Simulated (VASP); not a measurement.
# Ta3N5: GW quasiparticle gap, part 5 of 5

How does the gap of Ta3N5 change from the starting functional to GW? The cell has space group Cmcm. The start is a cell from a database of measured crystal structures.

VASP 6.6.1, plane waves and PAW; the level of theory is named at each step.

So far, quasiparticle gap on the mesh (eV): step 4 (evGW0, evGW0 on r2SCAN) 2.24; step 5 (QPGW0, QPGW0 on r2SCAN) 2.29. Also gap on the k-mesh (eV): step 3 (empty bands) 1.59.

## (6) Orbitals for another starting point

This step: LDA; plane waves and PAW (Ta_sv_GW, N_GW) (VASP 6.6.1).

A hybrid converges faster from good orbitals, so a cheap LDA run writes WAVECAR first.

INCAR

```
SYSTEM = Ta3N5
PREC = Accurate
ENCUT = 450
EDIFF = 1E-05
NELM = 100
ISMEAR = 0
SIGMA = 0.01
LREAL = .FALSE.
ALGO = Normal
GGA = CA
NBANDS = 80
LORBIT = 11
LWAVE = .TRUE.
LCHARG = .FALSE.
KPAR = 2
NCORE = 8
```

POSCAR

```
Ta3N5
1.0
    1.9431000000     -5.1059000000      0.0000000000
    1.9431000000      5.1059000000      0.0000000000
    0.0000000000      0.0000000000     10.2624000000
Ta N
6 10
Direct
    0.8029000000      0.1971000000      0.2500000000
    0.1971000000      0.8029000000      0.7500000000
    0.8654500000      0.1345500000      0.5590600000
    0.1345500000      0.8654500000      0.0590600000
    0.1345500000      0.8654500000      0.4409400000
    0.8654500000      0.1345500000      0.9409400000
    0.2367800000      0.7632200000      0.2500000000
    0.7632200000      0.2367800000      0.7500000000
    0.9529900000      0.0470100000      0.1194900000
    0.0470100000      0.9529900000      0.6194900000
    0.0470100000      0.9529900000      0.8805100000
    0.9529900000      0.0470100000      0.3805100000
    0.6913800000      0.3086200000      0.0737800000
    0.3086200000      0.6913800000      0.5737800000
    0.3086200000      0.6913800000      0.9262200000
    0.6913800000      0.3086200000      0.4262200000
```

KPOINTS

```
Automatic mesh
0
Gamma
4 4 1
0 0 0
```

Potentials, in the order of the species: Ta_sv_GW and N_GW (PBE family, release 64).

Started as:

```bash
> mpirun -np 16 vasp_std
```

What it wrote:

```text
[banner, memory and clock lines left out]
running   16 mpi-ranks, on    1 nodes
 distrk:  each k-point on    8 cores,    2 groups
 distr:  one band on    8 cores,    1 groups

 POSCAR found type information on POSCAR TaN
 POSCAR found :  2 types and      16 ions
 [... a notice as in an earlier step ...]

 LDA part: xc-table for (Slater(with rela. corr.)+CA(PZ))
 , standard interpolation
 POSCAR, INCAR and KPOINTS ok, starting setup
 FFT: planning ... GRIDC
 FFT: planning ... GRID_SOFT
 FFT: planning ... GRID
 WAVECAR not read
 entering main loop
       N       E                     dE             d eps       ncg     rms          rms(c)
DAV:   1     0.121827873626E+04    0.12183E+04   -0.70901E+04  1144   0.143E+03
DAV:   2    -0.133071654320E+03   -0.13514E+04   -0.12951E+04  1576   0.502E+02
DAV:   3    -0.245021088354E+03   -0.11195E+03   -0.11107E+03  1400   0.140E+02
DAV:   4    -0.248997857629E+03   -0.39768E+01   -0.39690E+01  1648   0.315E+01
DAV:   5    -0.249120138855E+03   -0.12228E+00   -0.12223E+00  1488   0.408E+00    0.195E+02
DAV:   6    -0.202920142210E+03    0.46200E+02   -0.25893E+02  1552   0.560E+01    0.293E+02
DAV:   7    -0.209708224610E+03   -0.67881E+01   -0.21464E+01  1600   0.162E+01    0.367E+02
DAV:   8    -0.210658129537E+03   -0.94990E+00   -0.38363E+01  1472   0.273E+01    0.415E+02
DAV:   9    -0.201377671091E+03    0.92805E+01   -0.27631E+01  1304   0.173E+01    0.146E+02
DAV:  10    -0.201530709861E+03   -0.15304E+00   -0.18530E+00  1448   0.598E+00    0.825E+01
DAV:  11    -0.201609910442E+03   -0.79201E-01   -0.19936E-01  1432   0.171E+00    0.499E+01
DAV:  12    -0.201537982599E+03    0.71928E-01   -0.13325E-01  1488   0.142E+00    0.165E+01
DAV:  13    -0.201521053965E+03    0.16929E-01   -0.91196E-02  1448   0.996E-01    0.139E+00
DAV:  14    -0.201521206014E+03   -0.15205E-03   -0.25389E-03  1392   0.239E-01    0.535E-01
DAV:  15    -0.201521082816E+03    0.12320E-03   -0.66187E-04  1632   0.116E-01    0.210E-01
DAV:  16    -0.201521081791E+03    0.10257E-05   -0.53559E-05  1272   0.349E-02
   1 F= -.20152108E+03 E0= -.20152108E+03  d E =-.241758-158
 writing wavefunctions
```

Elapsed: 17 s, on 16 MPI ranks of Intel Xeon Platinum 8259CL at 2.50GHz (Skylake/Cascade Lake), shared host; peak memory 2.3 GiB; 4.5 min of CPU time.

OUTCAR, selected parts (step 6):

```text
   NELECT =     128.0000    total number of electrons

 E-fermi :   6.4257

 k-point     1 :       0.0000    0.0000    0.0000
  band No.  band energies     occupation
    ...
     60       5.3391      2.00000
     61       5.4367      2.00000
     62       5.7452      2.00000
     63       5.9845      2.00000
     64       6.2367      2.00000
     65       7.6037      0.00000
     66       7.9214      0.00000
     67       8.3062      0.00000
     68       8.6064      0.00000
     69       8.9357      0.00000
    ...

  Total      -10.0613918     -9.7539125     -8.8873122      0.0000000      0.0000000      0.0000000
  in kB      -79.1630019    -76.7437554    -69.9253470      0.0000000      0.0000000      0.0000000
  external PRESSURE =     -75.2773681 kB  Pullay stress =       0.0000000 kB

 POSITION                                       TOTAL-FORCE (eV/Angst)
 -----------------------------------------------------------------------------------
      1.94310     -3.09315      2.56560         0.000000      0.072982      0.000000
      1.94310      3.09315      7.69680         0.000000     -0.072982      0.000000
      1.94310     -3.73190      5.73730         0.000000     -0.184169      0.178608
      1.94310      3.73190      0.60610         0.000000      0.184169      0.178608
      1.94310      3.73190      4.52510         0.000000      0.184169     -0.178608
      1.94310     -3.73190      9.65630         0.000000     -0.184169     -0.178608
      1.94310      2.68795      2.56560         0.000000     -0.038773      0.000000
      1.94310     -2.68795      7.69680         0.000000      0.038773      0.000000
      1.94310     -4.62584      1.22625         0.000000     -0.083435     -0.210697
      1.94310      4.62584      6.35745         0.000000      0.083435     -0.210697
      1.94310      4.62584      9.03615         0.000000      0.083435      0.210697
      1.94310     -4.62584      3.90495         0.000000     -0.083435      0.210697
      1.94310     -1.95433      0.75716         0.000000     -0.146239     -0.025826
      1.94310      1.95433      5.88836         0.000000      0.146239     -0.025826
      1.94310      1.95433      9.50524         0.000000      0.146239      0.025826
      1.94310     -1.95433      4.37404         0.000000     -0.146239      0.025826
 -----------------------------------------------------------------------------------
    total drift:                                0.000000     -0.000000     -0.000000

  FREE ENERGIE OF THE ION-ELECTRON SYSTEM (eV)
  ---------------------------------------------------
  free  energy   TOTEN  =      -201.5210817908 eV

  energy  without entropy=     -201.5210817908  energy(sigma->0) =     -201.52108179

[... 9 parts as in an earlier step ...]

[... 8 further parts left out ...]
```

The PAW data sets were made with PBE, though LDA sets exist; this is a small mismatch.

Numbers from this step:

```
free energy (TOTEN)            : -201.5211 eV
Fermi energy                   : 6.426 eV
pressure                       : -7.528 GPa
gap on the k-mesh              : 1.119 eV
least direct gap on the k-mesh : 1.336 eV
```

## (7) Another starting point

This step: HSE06; plane waves and PAW (Ta_sv_GW, N_GW) (VASP 6.6.1).

To see how much the result owes to its start, the ground state is made again with HSE06. A small SIGMA keeps every occupation at zero or full.

INCAR

```
SYSTEM = Ta3N5
PREC = Accurate
ENCUT = 450
EDIFF = 1E-08
NELM = 100
ISMEAR = 0
SIGMA = 0.01
LREAL = .FALSE.
ALGO = Normal
LHFCALC = .TRUE.
AEXX = 0.25
GGA = PE
HFSCREEN = 0.2
LASPH = .TRUE.
NBANDS = 80
PRECFOCK = Fast
LORBIT = 11
LWAVE = .TRUE.
LCHARG = .FALSE.
KPAR = 2
```

POSCAR is that of step 6.

KPOINTS is that of step 6.

The run starts from files that an earlier step left in the folder.

Started as:

```bash
> mpirun -np 16 vasp_std
```

What it wrote:

```text
[banner, memory and clock lines left out]
running   16 mpi-ranks, on    1 nodes
 distrk:  each k-point on    8 cores,    2 groups
 distr:  one band on    1 cores,    8 groups

 POSCAR found type information on POSCAR TaN
 POSCAR found :  2 types and      16 ions
 [... a notice as in an earlier step ...]

 LDA part: xc-table for (Slater+PW92), standard interpolation
 found WAVECAR, reading the header
 POSCAR, INCAR and KPOINTS ok, starting setup
 FFT: planning ... GRIDC
 FFT: planning ... GRID_SOFT
 FFT: planning ... GRID
 reading WAVECAR
 the WAVECAR file was read successfully
 initial charge from wavefunction
 entering main loop
       N       E                     dE             d eps       ncg     rms          rms(c)
DAV:   1    -0.216466216796E+03   -0.21647E+03   -0.90402E+00  1384   0.166E+01    0.903E+01
DAV:   2    -0.216398026648E+03    0.68190E-01   -0.52830E-01  1480   0.389E+00    0.830E+01
DAV:   3    -0.216367792998E+03    0.30234E-01   -0.29613E-01  1320   0.189E+00    0.671E+01
[... 5 lines left out ...]
DAV:   9    -0.216367118133E+03   -0.36068E-04   -0.41042E-05  1632   0.402E-02    0.669E+00
DAV:  10    -0.216367139481E+03   -0.21348E-04   -0.13795E-05  1672   0.229E-02    0.440E+00
DAV:  11    -0.216367153793E+03   -0.14312E-04   -0.39640E-06  1600   0.117E-02    0.295E+00
[... 3 lines left out ...]
DAV:  15    -0.216367173024E+03   -0.19814E-05   -0.12795E-07  1456   0.182E-03    0.587E-01
DAV:  16    -0.216367174335E+03   -0.13110E-05   -0.13495E-07  1456   0.160E-03    0.427E-01
DAV:  17    -0.216367175179E+03   -0.84361E-06   -0.32632E-08  1216   0.830E-04    0.281E-01
DAV:  18    -0.216367175716E+03   -0.53757E-06   -0.99723E-09   736   0.618E-04    0.178E-01
DAV:  19    -0.216367176047E+03   -0.33081E-06   -0.97909E-09   736   0.568E-04    0.118E-01
DAV:  20    -0.216367176263E+03   -0.21553E-06   -0.47742E-09   720   0.470E-04    0.745E-02
DAV:  21    -0.216367176397E+03   -0.13460E-06   -0.38335E-09   728   0.370E-04    0.508E-02
DAV:  22    -0.216367176488E+03   -0.90497E-07   -0.21076E-09   720   0.331E-04    0.328E-02
DAV:  23    -0.216367176546E+03   -0.58028E-07   -0.13613E-09   712   0.221E-04    0.225E-02
DAV:  24    -0.216367176586E+03   -0.39861E-07   -0.92636E-10   704   0.202E-04    0.151E-02
DAV:  25    -0.216367176612E+03   -0.26712E-07   -0.71359E-10   720   0.158E-04    0.110E-02
DAV:  26    -0.216367176632E+03   -0.19892E-07   -0.51730E-10   720   0.145E-04    0.797E-03
DAV:  27    -0.216367176646E+03   -0.14086E-07   -0.36602E-10   704   0.116E-04    0.626E-03
DAV:  28    -0.216367176657E+03   -0.10641E-07   -0.32109E-10   704   0.104E-04    0.483E-03
DAV:  29    -0.216367176665E+03   -0.83728E-08   -0.17888E-10   712   0.837E-05
   1 F= -.21636718E+03 E0= -.21636718E+03  d E =0.000000E+00
 writing wavefunctions
```

Elapsed: 19 min, on 16 MPI ranks; peak memory 5.9 GiB.

OUTCAR, selected parts (step 7):

```text
   k-points           NKPTS =      7   k-points in BZ     NKDIM =     16   number of bands    NBANDS=     80

   NELECT =     128.0000    total number of electrons

  exchange ACFDT corr.  =         0.00000000  see jH, gK, PRB 81, 115126

 E-fermi :   6.1334

 k-point     1 :       0.0000    0.0000    0.0000
  band No.  band energies     occupation
    ...
     60       4.8791      2.00000
     61       5.0102      2.00000
     62       5.3146      2.00000
     63       5.5296      2.00000
     64       5.8952      2.00000
     65       8.3840      0.00000
     66       8.6773      0.00000
     67       9.1127      0.00000
     68       9.5060      0.00000
     69       9.8413      0.00000
    ...

 POSITION                                       TOTAL-FORCE (eV/Angst)
 -----------------------------------------------------------------------------------
      1.94310     -3.09315      2.56560         0.000000     -0.109242      0.000000
      1.94310      3.09315      7.69680         0.000000      0.109242     -0.000000
      1.94310     -3.73190      5.73730         0.000000     -0.400734      0.162391
      1.94310      3.73190      0.60610         0.000000      0.400734      0.162391
      1.94310      3.73190      4.52510         0.000000      0.400734     -0.162391
      1.94310     -3.73190      9.65630         0.000000     -0.400734     -0.162391
      1.94310      2.68795      2.56560         0.000000     -0.086252     -0.000000
      1.94310     -2.68795      7.69680         0.000000      0.086252      0.000000
      1.94310     -4.62584      1.22625         0.000000     -0.088242     -0.334640
      1.94310      4.62584      6.35745         0.000000      0.088242     -0.334640
      1.94310      4.62584      9.03615         0.000000      0.088242      0.334640
      1.94310     -4.62584      3.90495         0.000000     -0.088242      0.334640
      1.94310     -1.95433      0.75716         0.000000     -0.201331      0.012521
      1.94310      1.95433      5.88836         0.000000      0.201331      0.012521
      1.94310      1.95433      9.50524         0.000000      0.201331     -0.012521
      1.94310     -1.95433      4.37404         0.000000     -0.201331     -0.012521
 -----------------------------------------------------------------------------------
    total drift:                               -0.000000     -0.000000     -0.000000

  FREE ENERGIE OF THE ION-ELECTRON SYSTEM (eV)
  ---------------------------------------------------
  free  energy   TOTEN  =      -216.3671766653 eV

  energy  without entropy=     -216.3671766653  energy(sigma->0) =     -216.36717667

[... 8 parts as in an earlier step ...]

[... 8 further parts left out ...]
```

The k-mesh is coarse for exact exchange; levels may shift by about 0.1 eV on a finer one.

This step gave:

```yaml
free_energy_toten: -216.3672 eV
fermi_energy: 6.133 eV
gap_on_the_k_mesh: 2.238 eV
least_direct_gap_on_the_k_mesh: 2.454 eV
```

## (8) Empty bands

The next step needs empty bands that the ground-state run didn't converge, so the Hamiltonian is diagonalised exactly for NBANDS bands, in a single step. LOPTICS writes the k-derivatives of the orbitals (WAVEDER), which give the long-wavelength limit of the screening.

INCAR

```
SYSTEM = Ta3N5
PREC = Accurate
ENCUT = 450
ISMEAR = 0
SIGMA = 0.01
LREAL = .FALSE.
LHFCALC = .TRUE.
AEXX = 0.25
GGA = PE
HFSCREEN = 0.2
LASPH = .TRUE.
NBANDS = 768
PRECFOCK = Fast
ALGO = Exact
NELM = 1
LWAVE = .TRUE.
LCHARG = .FALSE.
LOPTICS = .TRUE.
NEDOS = 1000
CSHIFT = 0.1
```

POSCAR is that of step 7.

KPOINTS is that of step 7.

The run starts from files that an earlier step left in the folder.

Started as:

```bash
> mpirun -np 16 vasp_std
```

What it wrote:

```text
[banner, memory and clock lines left out]
running   16 mpi-ranks, on    1 nodes
[...]
[... a notice as in an earlier step ...]

 LDA part: xc-table for (Slater+PW92), standard interpolation
 found WAVECAR, reading the header
  number of bands has changed, file:    80 present:   768
  trying to continue reading WAVECAR, but it might fail
 POSCAR, INCAR and KPOINTS ok, starting setup
[...]
reading WAVECAR
 random initialization beyond band           80
 the WAVECAR file was read successfully
 initial charge from wavefunction
 entering main loop
       N       E                     dE             d eps       ncg     rms          rms(c)
```

Elapsed: 26 min, on 16 MPI ranks.

The run was cut off at its time limit.

More ranks or a longer limit would be the way on.

## (9) Summary

This step: GW series: evGW0 on r2SCAN, QPGW0 on r2SCAN; plane waves and PAW (VASP 6.6.1).

This step runs nothing: it gathers the runs above.

Cost is wall time times ranks on a shared host, with the step that makes the empty bands. GW runs:

| level | bands | ENCUTGW (eV) | NOMEGA | k mesh | starting gap (eV) | quasiparticle gap (eV) | direct gap (eV) | cost (core minutes) |
| --- | --- | --- | --- | --- | --- | --- | --- | --- |
| evGW0 on r2SCAN | 768 | 140 | 48 | 4x4x1 | 1.586 | 2.242 | 2.486 | 527.5 |
| QPGW0 on r2SCAN | 768 | 140 | 48 | 4x4x1 | 1.586 | 2.286 | 2.532 | 1165 |

## (10) What came out

```yaml
evgw0_on_r2scan_768_bands_encutgw_140_ev_nomega_48_mesh_4x4x1: 1.586 → 2.242 eV
qpgw0_on_r2scan_768_bands_encutgw_140_ev_nomega_48_mesh_4x4x1: 1.586 → 2.286 eV
```

**Reading.** evGW0 gives a quasiparticle gap of 2.242 eV on the mesh, 0.66 eV over the r2SCAN gap on the same mesh. On mesh and path the starting valence top lies at (0.123, 0.123, 0) and the conduction bottom at (0.5, 0.5, 0), so the starting gap is indirect. The GW mesh misses an edge: at the starting level the gap along the path is 0.04 eV smaller, and with that offset the quasiparticle gap would be about 2.20 eV. Over the final values of the levels run here the gap spans 2.24 to 2.29 eV. In evGW0 the first pass, which is the one-shot result, gives 2.136 eV and pass 4 gives 2.242 eV; the last pass changed the gap by +2 meV, so the loop is converged. In QPGW0 the first pass gives 2.133 eV and pass 4 gives 2.286 eV; the last pass changed the gap by +16 meV, so more passes would move it further. Bands, response cutoff and mesh weren't tested for convergence. On a mesh this coarse the value is a test of cost more than a converged gap. The empty bands run ended without a result (timeout). Spin-orbit coupling is left out; with Ta in the cell it can split or shift band edges, by an amount that depends on which atoms form them and isn't tested here. The atoms weren't relaxed and carry forces of up to 0.40 eV/Å at r2SCAN in the first static run, so the numbers belong to the given coordinates, and a relaxation would change them. VASP warned that the automatic setting of its frequency mesh failed, and advised more k points, in all GW runs. Those values are in doubt. Not tabulated here, as repeats of values shown or as unfit to read for their mesh, reference level or band range: eps2 curves (empty bands); eps1 curves and static values (empty bands).

## Rerun on a finer frequency grid

The main run discussed here is from an earlier part, so its input isn't shown above.

Before these numbers are used, one warning in the log of the run of evGW0 on r2SCAN for Ta3N5 with 768 bands and a gap of 2.242 eV needs an answer:

```text
 -----------------------------------------------------------------------------
|                                                                             |
|           W    W    AA    RRRRR   N    N  II  N    N   GGGG   !!!           |
|           W    W   A  A   R    R  NN   N  II  NN   N  G    G  !!!           |
|           W    W  A    A  R    R  N N  N  II  N N  N  G       !!!           |
|           W WW W  AAAAAA  RRRRR   N  N N  II  N  N N  G  GGG   !            |
|           WW  WW  A    A  R   R   N   NN  II  N   NN  G    G                |
|           W    W  A    A  R    R  N    N  II  N    N   GGGG   !!!           |
|                                                                             |
|     Automatic setting of frequency mesh for GW failed. Frequency mesh       |
|     properly not suitable for determining QP energies. Consider             |
|     increasing number of kpoints.                                           |
|                                                                             |
 -----------------------------------------------------------------------------
```

With NOMEGA = 48 and the range left to VASP, the grid reaches 412 eV, and near 10 eV its points lie 0.91 eV apart. Its first step, 1.05 eV, is too large beside a starting gap of 1.59 eV. The warning suggests more k points, but the grid itself can be refined on the same mesh. A coarse grid also brings a wide broadening, because the default CSHIFT goes as OMEGAMAX/NOMEGA, and that shifts the quasiparticle levels.

The cure is more frequencies, with the end of the grid's dense part (OMEGAMAX) set by hand. CSHIFT is fixed as well, or the broadening would change with every grid. After a fresh ground state and empty bands, the GW step runs with these changes:

```diff
-NOMEGA = 48
+NOMEGA = 384
+MAXMEM = 1400
+OMEGAMAX = 30
+CSHIFT = 0.2
```

MAXMEM only caps each rank's memory. Started by `mpirun -np 32 vasp_std`, it gives these band edges in OUTCAR:

```text
 k-point   1 :       0.0000    0.0000    0.0000
  band No. old QP-enery  QP-energies   sigma(KS)   T+V_ion+V_H  V^pw_x(r,r')   Z            occupation Imag(sigma)
    ...
     64       6.3697       6.3707     -17.5947      23.9656     -20.3109       0.7583       2.0000       0.0357
    ...
 k-point   7 :       0.5000    0.5000    0.0000
  band No. old QP-enery  QP-energies   sigma(KS)   T+V_ion+V_H  V^pw_x(r,r')   Z            occupation Imag(sigma)
    ...
     65       8.3694       8.3720     -13.8594      22.2321      -9.2561       0.7841       0.0000      -0.0431
```

All runs of the test:

| run | NOMEGA | OMEGAMAX (eV) | CSHIFT (eV) | spacing near 10 eV (eV) | grid warning | gap (eV) | wall time |
| --- | --- | --- | --- | --- | --- | --- | --- |
| first run | 48 | default | default | 0.91 | yes | 2.242 | 30 min |
| the same again | 48 | default | default | 0.91 | yes | 2.243 | 23 min |
| test | 192 | 30 | 0.4 | 0.31 | no | 2.023 | 41 min |
| test | 192 | 30 | 0.2 | 0.31 | no | 2.001 | 53 min |
| rerun | 384 | 30 | 0.2 | 0.15 | no | 2.001 | 54 min |

Doubling the grid from 192 to 384 points moves the gap by under 1 meV, and the warning is gone. Halving the broadening from 0.4 to 0.2 eV moves it by 22 meV. That leaves about 0.02 eV of doubt from the frequency integration. The first run was on 16 MPI ranks of Intel Xeon Platinum 8259CL at 2.50GHz (Skylake/Cascade Lake), shared host. The new runs used another build of VASP 6.6.1, on 32 MPI ranks of AMD EPYC (Zen 4) in a virtual machine, shared host.

These two GW runs were repeated in this way:

| run | first gap (eV) | rerun (eV) | change (eV) | direct gap (eV) | NOMEGA | last doubling (eV) | wall time, on various hosts |
| --- | --- | --- | --- | --- | --- | --- | --- |
| evGW0 on r2SCAN | 2.242 | 2.001 | -0.240 | 2.486 → 2.247 | 48 → 384 | 0.000 | 30 min (16 ranks) → 54 min (32 ranks) |
| QPGW0 on r2SCAN | 2.286 | 2.076 | -0.210 | 2.532 → 2.321 | 48 → 384 | +0.002 | 70 min (16 ranks) → 85 min (16 ranks) |

The gaps move by -0.240 to -0.210 eV. The reruns' values replace the first ones, but for the doubts below. Anything else that rests on VASP's first quasiparticle levels still carries the first grid's error. Convergence in the bands, the response cutoff and the k mesh is a separate matter, which this test doesn't settle.

- QPGW0 on r2SCAN. Iterated levels are sensitive to grid and broadening: over the finer runs of its series the gap ranges from 2.07 to 2.09 eV and the direct gap from 2.32 to 2.34 eV, so the rerun's is at least that uncertain. The last of its 4 passes still moves the gap by 0.03 eV, so it hasn't reached self-consistency.

[Lines on the potential files, build, host, timing and source positions are cut from VASP's logs without a mark.]

[Logs are printed without paths, hosts, clocks, repeated set-up lines and the standing remarks that a program may print on its own settings, such as how far it seeks lower states.]

[Hosts, paths, dates, database ids (printed as entryN), source tags and the programs' standing remarks are cut or masked in the printed files.]

[Pressures printed for these runs are not shown converged in the cutoff: they can be off by several GPa and have the wrong sign.]
